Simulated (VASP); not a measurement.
# Si (Fd-3m) in VASP: notebook

The runs below take Si through G0W0 quasiparticle levels, with PBE, r2SCAN.

All numbers are computed with VASP 6.6.1; they aren't measurements. Logs are shortened: lines on timing, memory, paths and dates and some standing lists are left out, and cuts for length are marked.

## 1. The cell of the first run

It takes space group Fd-3m (No. 227, cubic). The conventional cell has a = 5.431 Å, b = 5.431 Å, c = 5.431 Å, α = 90.00°, β = 90.00°, γ = 90.00°. Si (site symmetry -43m) has 4 Si at 2.35 Å within 3.1 Å.

## 2. G0W0 quasiparticle levels, PBE

Contents of POSCAR:

```
Si
1.0
    0.0000000000      2.7155000000      2.7155000000
    2.7155000000      0.0000000000      2.7155000000
    2.7155000000      2.7155000000      0.0000000000
Si
2
Direct
    0.0000000000      0.0000000000      0.0000000000
    0.2500000000      0.2500000000      0.2500000000
```

Contents of INCAR.step1:

```
PREC     = Accurate       # precision mode
ENCUT    = 500            # plane-wave cutoff, eV
EDIFF    = 1E-8           # SCF threshold, eV
ISMEAR   = 0              # smearing method
SIGMA    = 0.01           # smearing width, eV
LREAL    = F              # projectors in reciprocal space
LASPH    = T              # aspherical terms in the spheres
NELM     = 100            # most SCF steps
ALGO     = Normal         # electronic algorithm
LWAVE    = T              # write WAVECAR
LCHARG   = F              # write CHGCAR
GGA      = PE             # functional
```

Contents of INCAR.step2:

```
PREC     = Accurate       # precision mode
ENCUT    = 500            # plane-wave cutoff, eV
EDIFF    = 1E-8           # SCF threshold, eV
ISMEAR   = 0              # smearing method
SIGMA    = 0.01           # smearing width, eV
LREAL    = F              # projectors in reciprocal space
LASPH    = T              # aspherical terms in the spheres
NELM     = 1              # most SCF steps
ALGO     = Exact          # electronic algorithm
LWAVE    = T              # write WAVECAR
LCHARG   = F              # write CHGCAR
GGA      = PE             # functional
NBANDS   = 34             # bands
LOPTICS  = T              # frequency-dependent dielectric function
ISTART   = 1
```

Contents of INCAR.step3:

```
PREC     = Accurate       # precision mode
ENCUT    = 500            # plane-wave cutoff, eV
EDIFF    = 1E-8           # SCF threshold, eV
ISMEAR   = 0              # smearing method
SIGMA    = 0.01           # smearing width, eV
LREAL    = F              # projectors in reciprocal space
LASPH    = T              # aspherical terms in the spheres
ALGO     = EVGW0          # electronic algorithm
LWAVE    = F              # write WAVECAR
LCHARG   = F              # write CHGCAR
GGA      = PE             # functional
NELMGW   = 1            
NBANDS   = 34             # bands
ENCUTGW  = 60.0           # cutoff of the response function
NOMEGA   = 48             # frequency points
PRECFOCK = Fast         
ISTART   = 1            
NBANDSGW = 12
```

Contents of KPOINTS:

```
Automatic mesh
0
Gamma
  2 2 2
```

Potentials or basis: VASP PAW PBE potentials, release 64 (Si_GW).

Command:

```console
$ cat potpaw_PBE.64/Si_GW/POTCAR > POTCAR
$ cp INCAR.step1 INCAR
$ mpirun -np 1 vasp_std > vasp.out
$ cp INCAR.step2 INCAR
$ mpirun -np 1 vasp_std > vasp.out
$ cp INCAR.step3 INCAR
$ mpirun -np 1 vasp_std > vasp.out
```

OUTCAR:

```text
PREC = Accurate
   ENCUT = 500
   EDIFF = 1E-8
   ISMEAR = 0
   LREAL = F
   LASPH = T
   GGA = PE
   NELMGW = 1
   ENCUTGW = 60.0
   PRECFOCK = Fast
   ISTART = 1

 ion  position               nearest neighbor table
   1  0.000  0.000  0.000-   2 2.35   2 2.35   2 2.35   2 2.35
   2  0.250  0.250  0.250-   1 2.35   1 2.35   1 2.35   1 2.35

  LATTYP: Found a face centered cubic cell.
 ALAT       =     5.4310000000

  Lattice vectors:

 A1 = (   0.0000000000,   2.7155000000,   2.7155000000)
 A2 = (   2.7155000000,   0.0000000000,   2.7155000000)
 A3 = (   2.7155000000,   2.7155000000,   0.0000000000)

Analysis of symmetry for initial positions (statically):
=====================================================================
 Subroutine PRICEL returns:
 Original cell was already a primitive cell.

 Routine SETGRP: Setting up the symmetry group for a
 face centered cubic supercell.

 Subroutine GETGRP returns: Found 48 space group operations
 (whereof 24 operations were pure point group operations)
 out of a pool of 48 trial point group operations.

The static configuration has the point symmetry T_d .
 The point group associated with its full space group is O_h .

Analysis of symmetry for dynamics (positions and initial velocities):
=====================================================================
 Subroutine PRICEL returns:
 Original cell was already a primitive cell.

 Routine SETGRP: Setting up the symmetry group for a
 face centered cubic supercell.

 Subroutine GETGRP returns: Found 48 space group operations
 (whereof 24 operations were pure point group operations)
 out of a pool of 48 trial point group operations.

The dynamic configuration has the point symmetry T_d .
 The point group associated with its full space group is O_h .

 Subroutine INISYM returns: Found 48 space group operations
 (whereof 24 operations are pure point group operations),
 and found     1 'primitive' translations

----------------------------------------------------------------------------------------

                                     Primitive cell

  volume of cell :      40.0479
[... 67 lines left out ...]
   EDIFF  = 0.1E-07   stopping-criterion for ELM
   LREAL  =      F    real-space projection
   EDIFFG = 0.1E-06   stopping-criterion for IOM
   NSW    =      0    number of steps for IOM
   IBRION =     -1    ionic relax: 0-MD 1-quasi-New 2-CG
   NFREE  =      0    steps in history (QN), initial steepest desc. (CG)
   ISIF   =      0    stress and relaxation
   ISYM   =      3    0-nonsym 1-usesym 2-fastsym
   POTIM  = 0.5000    time-step for ionic-motion
   TEBEG  =    0.0;   TEEND  =   0.0 temperature during run
   PSTRESS=    0.0 pullay stress
   NELECT =       8.0000    total number of electrons
   NUPDOWN=      -1.0000    fix difference up-down
   EMIN   =  10.00;   EMAX   =-10.00  energy-range for DOS
   EFERMI =   0.00;   METHOD = LEGACY
   ISMEAR =     0;   SIGMA  =   0.01  broadening in eV -4-tet -1-fermi 0-gaus
   EFERMI_NEDOS =   21; number of points for ismear=-14 and -15
   IALGO  =     38    algorithm
   IMIX   =      4    mixing-type and parameters
     AMIX     =   0.40;   BMIX     =  1.00
     AMIX_MAG =   1.60;   BMIX_MAG =  1.00
  volume/ion in A,a.u.               =      20.02       135.13
  Fermi-wavevector in a.u.,A,eV,Ry     =   0.956999  1.808467 12.460868  0.915848
  Thomas-Fermi vector in A             =   2.085978
   LORBIT       =      0    0 simple, 1 ext, 2 COOP (PROOUT), +10 PAW based schemes
   GGA     = PE    functional components
   LHFCALC =     T    Hartree Fock is set to
   PRECFOCK=fast      Normal, Fast or Accurate (Low or Medium for compatibility)
   ENCUT4O =  -1.0   cutoff for four orbital integrals eV
   NKREDX  =     1    reduce k-point grid by
   NKREDY  =     1    reduce k-point grid by
   NKREDZ  =     1    reduce k-point grid by
   AEXX    =    1.0000 exact exchange contribution
   HFSCREEN=    0.0000 screening length (either q_TF or 0.3 A-1)
   HFSCREENC=   0.0000 screening length for correlation (either q_TF or 0.3 A-1)
   ENCUTFOCK=  -1.0 apply spherical cutoff to Coloumb kernel
   IVDW    =     0    specifies the selected vdW correction
   LEPSILON=     F    determine dielectric tensor
   LRPA    =     F    only Hartree local field effects (RPA)
   LRPAFORCE           =     F    calculate RPA forces
   ENCUTGW             =  60.0    cutoff for response function in eV
   ENCUTGWSOFT         =  48.0    soft cutoff for Coulomb kernel in GW response function in eV
   ENCUTLF             =  -1.0    cutoff for local field effects
   NELMGW              =     1    number of iterations in solving QP/BSE equation
   NELMHF              =     1    number of iterations in the inner HF iteration
   NKREDLFX            =     1    NKREDLFY  =   1   NKREDLFZ  =   1
 non-spin polarized calculation
 Gauss-broadening in eV      SIGMA  =   0.01
  energy-cutoff  :      500.00
  volume of cell :       40.05
 maximum number of plane-waves:      1034
 NGX is ok and might be reduce to    28
  NGX = 16; NGY = 16; NGZ = 16
   NGX = 13   NGY = 13   NGZ = 13
 maximum number of plane-waves:        51
 NGX is ok and might be reduce to    10

 QP shifts <psi_nk| G(iteration)W_0 |psi_nk>: iteration 1
 for sc-GW calculations column KS-energies equals QP-energies in previous step
 and V_xc(KS)=  KS-energies - (<T + V_ion + V_H > + <T+V_H+V_ion>^1  + <V_x>^1)

 k-point   1 :       0.0000    0.0000    0.0000
  band No.  KS-energies  QP-energies   sigma(KS)   V_xc(KS)     V^pw_x(r,r')   Z            occupation Imag(sigma)

      1      -6.2523      -6.4579     -10.7166     -10.4223     -17.3022       0.6984       2.0000       1.1707
      2       5.7662       5.6461     -11.6483     -11.5012     -14.4069       0.8167       2.0000       0.1027
      3       5.7662       5.6461     -11.6483     -11.5012     -14.4069       0.8167       2.0000       0.1027
      4       5.7662       5.6461     -11.6483     -11.5012     -14.4069       0.8167       2.0000       0.1027
      5       8.2067       8.6283      -9.5060     -10.0346      -4.8654       0.7977       0.0000      -0.0747
      6       8.2067       8.6283      -9.5060     -10.0346      -4.8654       0.7977       0.0000      -0.0747
      7       8.2067       8.6283      -9.5060     -10.0346      -4.8654       0.7977       0.0000      -0.0747
      8       9.1468       9.8492     -10.1234     -10.9915      -4.9592       0.8091       0.0000      -0.1698
      9      13.3439      14.0961      -9.0603      -9.9966      -4.0787       0.8034       0.0000      -0.1474
     10      13.3439      14.0961      -9.0603      -9.9966      -4.0787       0.8034       0.0000      -0.1474
     11      13.7197      13.4735      -7.6760      -7.3707      -2.3010       0.8066       0.0000      -0.2996
     12      16.8538      16.8401      -8.1005      -8.0838      -2.0004       0.8205       0.0000      -0.6339
[... 20 lines left out ...]
      1      -2.0869      -2.4222     -11.2968     -10.8767     -15.9723       0.7983       2.0000       0.5825
      2      -2.0869      -2.4222     -11.2968     -10.8767     -15.9723       0.7983       2.0000       0.5825
      3       2.8486       2.6101     -10.9538     -10.6595     -14.0058       0.8106       2.0000       0.1750
      4       2.8486       2.6101     -10.9538     -10.6595     -14.0058       0.8106       2.0000       0.1750
      5       6.3629       6.5232      -8.5977      -8.7948      -4.1873       0.8134       0.0000      -0.0477
      6       6.3629       6.5232      -8.5977      -8.7948      -4.1873       0.8134       0.0000      -0.0477
      7      15.8158      16.5828      -9.7135     -10.7100      -3.6953       0.7698       0.0000      -0.4424
      8      15.8158      16.5828      -9.7135     -10.7100      -3.6953       0.7698       0.0000      -0.4424
      9      16.7051      17.4576      -9.6136     -10.5429      -4.2516       0.8097       0.0000      -0.3804
     10      16.7051      17.4576      -9.6136     -10.5429      -4.2516       0.8097       0.0000      -0.3804
     11      18.1509      18.9261      -9.1959     -10.1130      -3.3531       0.8453       0.0000      -0.5877
     12      18.1509      18.9261      -9.1959     -10.1130      -3.3531       0.8453       0.0000      -0.5877
```

OUTCAR.step1:

```text
PREC = Accurate
   ENCUT = 500
   EDIFF = 1E-8
   ISMEAR = 0
   LREAL = F
   LASPH = T
[... 231 lines left out ...]
 -----------------------------------------------------------------------------------
      0.00000      0.00000      0.00000         0.000000      0.000000      0.000000
      1.35775      1.35775      1.35775        -0.000000     -0.000000     -0.000000
 -----------------------------------------------------------------------------------
    total drift:                                0.000000      0.000000     -0.000000

  FREE ENERGIE OF THE ION-ELECTRON SYSTEM (eV)
  ---------------------------------------------------
  free  energy   TOTEN  =        -8.2834513622 eV

  energy  without entropy=       -8.2834513622  energy(sigma->0) =       -8.28345136
```

OUTCAR.step2:

```text
PREC = Accurate
   ENCUT = 500
   EDIFF = 1E-8
   ISMEAR = 0
   LREAL = F
[... 591 lines left out ...]
     0.00000    58.75240    58.75240    58.75240     0.00000    -0.00000     0.00000
     0.62751    61.56886    61.56886    61.56886     0.00000    -0.00000     0.00000
     1.25502    72.35753    72.35753    72.35753     0.00000    -0.00000     0.00000
     1.88253   105.50059   105.50059   105.50059     0.00000    -0.00000     0.00000
     2.51004    83.65792    83.65792    83.65792     0.00000    -0.00000     0.00000
     3.13755     3.99191     3.99191     3.99191    -0.00000    -0.00000    -0.00000
[... 92 lines left out ...]
    61.49591     0.83987     0.83987     0.83987     0.00000     0.00000    -0.00000
    62.12342     0.84314     0.84314     0.84314     0.00000     0.00000    -0.00000
```

Wall time 32 s (1 thread of Intel Xeon 8259CL, shared host); peak memory 0.24 GiB.

Results:

- Band gap on the k mesh, mean-field level: 0.60 eV, indirect (least direct gap 2.44 eV)
- Quasiparticle gap: 0.88 eV
- Least direct quasiparticle gap: 2.98 eV

Caveat: the k points lie up to 1.00 Å⁻¹ apart; screening cutoff and mesh are small and nothing is extrapolated, so the quasiparticle values aren't converged.

(Part 1 of 2 ends here.)

Follow-up:

There is a warning in the output of one of the VASP runs behind these results (Si, GW on PBE, 2×2×2 mesh):

```
Automatic setting of frequency mesh for GW failed. Frequency mesh
properly not suitable for determining QP energies. Consider
increasing number of kpoints.
```

The frequency grid, with NOMEGA = 48 and OMEGAMAX left to VASP, is too coarse for a Kohn–Sham gap of 0.60 eV. The warning speaks of k-points, but it appears when OMEGAMAX/NOMEGA is more than about half the Kohn–Sham gap, and a denser frequency grid ends it on the same k mesh.

So the calculation was run again with these lines in the INCAR, and nothing else changed:

```
NOMEGA = 112
OMEGAMAX = 30
```

The warning no longer appears. A third run, with NOMEGA = 208, tests whether that is enough.

|  | first run | second run | third run |
| --- | --- | --- | --- |
| quasiparticle gap (eV) | 0.88 | 0.86 | 0.82 |
| least direct quasiparticle gap (eV) | 2.98 | 3.01 | 2.97 |

The gap is not yet settled: the two finer grids differ by 0.04 eV. VASP's default broadening (CSHIFT) shrinks with the grid's spacing, so finer grids also sharpen the poles, and the three values, 0.82 to 0.88 eV, show the uncertainty from this source. The k mesh, the bands and the response cutoff are unchanged, so this says nothing about their convergence.

All runs used VASP 6.6.1, the later ones in a build with local bug fixes that don't change this comparison. The second took 21 s on one core of an Intel Xeon Platinum 8375C, on a shared host.
